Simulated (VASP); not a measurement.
# PbF₂: G0W0 on PBE, by volume over the given one and cell

PbF₂, Fm-3m (no. 225), 3 atoms in the cell. PBE, GW; PAW potentials Pb_d_GW, F_GW (PBE set).

| Volume over the given one | Cell | Quasiparticle gap on the mesh (eV) | Gap of the starting point on the mesh (eV) | Quasiparticle gap at the zone centre (eV) | Starting gap at the zone centre (eV) | Gap correction (eV) | Time (s) |
|---|---|---|---|---|---|---|---|
| 0.94 | scale = 0.94 | 6.98 | 4.65 | 11.64 | 9.21 | 2.33 | 65 |
| 0.97 | scale = 0.97 | 7.02 | 4.67 | 11.43 | 8.97 | 2.35 | 72 |
| 1 | as given | 7.07 | 4.68 | 11.25 | 8.75 | 2.39 | 78 |
| 1.03 | scale = 1.03 | 7.10 | 4.69 | 11.06 | 8.54 | 2.41 | 77 |

Limits: spin-orbit coupling is left out, which can change the gap by several tenths of an eV or more with Pb; the k mesh is coarse, so the gap isn't converged; the dielectric constant isn't converged on this mesh.

## Input of the first row

INCAR.step1:
```
SYSTEM = PbF2
PREC = Accurate
ENCUT = 600
ISMEAR = 0
SIGMA = 0.05
LASPH = .TRUE.
LREAL = .FALSE.
GGA = PE
ALGO = Normal
EDIFF = 1E-8
NELM = 150
LWAVE = .TRUE.
LCHARG = .FALSE.
KPAR = 4
```

INCAR.step2, as INCAR.step1 but for:
```
- ALGO = Normal
- NELM = 150
+ ALGO = Exact
+ NELM = 1
+ ISTART = 1
+ NBANDS = 236
+ LOPTICS = .TRUE.
```

INCAR.step3:
```
SYSTEM = PbF2
PREC = Accurate
ENCUT = 600
ISMEAR = 0
SIGMA = 0.05
LASPH = .TRUE.
LREAL = .FALSE.
GGA = PE
ALGO = EVGW0
NBANDS = 236
NBANDSGW = 19
ENCUTGW = 160
NOMEGA = 48
PRECFOCK = Fast
ISTART = 1
LWAVE = .FALSE.
LCHARG = .FALSE.
NELMGW = 1
KPAR = 4
```

KPOINTS:
```
k-points
0
Gamma
  3 3 3
```

POSCAR:
```
PbF2
1.0
    0.0000000000      2.9031601670      2.9031601670
    2.9031601670      0.0000000000      2.9031601670
    2.9031601670      2.9031601670      0.0000000000
Pb F
1 2
Direct
    0.0000000000      0.0000000000      0.0000000000
    0.7500000000      0.7500000000      0.7500000000
    0.2500000000      0.2500000000      0.2500000000
```

Commands (each step's output is kept before the next begins):
```
cat potpaw_PBE.64/Pb_d_GW/POTCAR potpaw_PBE.64/F_GW/POTCAR > POTCAR
cp INCAR.step1 INCAR
mpirun -np 4 vasp_std > vasp.out
cp INCAR.step2 INCAR
mpirun -np 4 vasp_std > vasp.out
cp INCAR.step3 INCAR
mpirun -np 4 vasp_std > vasp.out
```

VASP 6.6.1 took 65 s on 4 cores (Intel Xeon Platinum 8259CL @ 2.50GHz (Skylake/Cascade Lake)), a shared host.

A second look at the settings:

A setting needs another look in the VASP runs behind these results. The frequency grid is too coarse.

The runs in the next table were repeated with the change shown and all else as before, and then once more to test whether that is enough.

| run | change | quantity | first run | second run | third run |
| --- | --- | --- | --- | --- | --- |
| PbF2, PBE, 3×3×3 mesh, input cell of 17.87 Å³ per atom | NOMEGA 48 → 96, OMEGAMAX default → 30, then NOMEGA 192 | quasiparticle gap (eV) | 7.10 | 6.44 | 6.43 |
| PbF2, PBE, 3×3×3 mesh, input cell of 17.35 Å³ per atom | NOMEGA 48 → 96, OMEGAMAX default → 30, then NOMEGA 192 | quasiparticle gap (eV) | 7.07 | 6.44 | 6.43 |
| PbF2, PBE, 3×3×3 mesh, input cell of 16.83 Å³ per atom | NOMEGA 48 → 96, OMEGAMAX default → 30, then NOMEGA 192 | quasiparticle gap (eV) | 7.02 | 6.42 | 6.41 |
| PbF2, PBE, 3×3×3 mesh, input cell of 16.31 Å³ per atom | NOMEGA 48 → 96, OMEGAMAX default → 30, then NOMEGA 192 | quasiparticle gap (eV) | 6.98 | 6.39 | 6.39 |

The first change moves the values by up to 0.66 eV, and the next by up to 0.01 eV, which is a guide to the uncertainty that this setting still leaves. The k mesh, the bands and the response cutoff are unchanged, so this says nothing about their convergence.

All runs used VASP 6.6.1, the later ones in a build with local bug fixes that don't change this comparison. The second runs took 118 s to 272 s each on one core of an Intel Xeon, on a shared host.
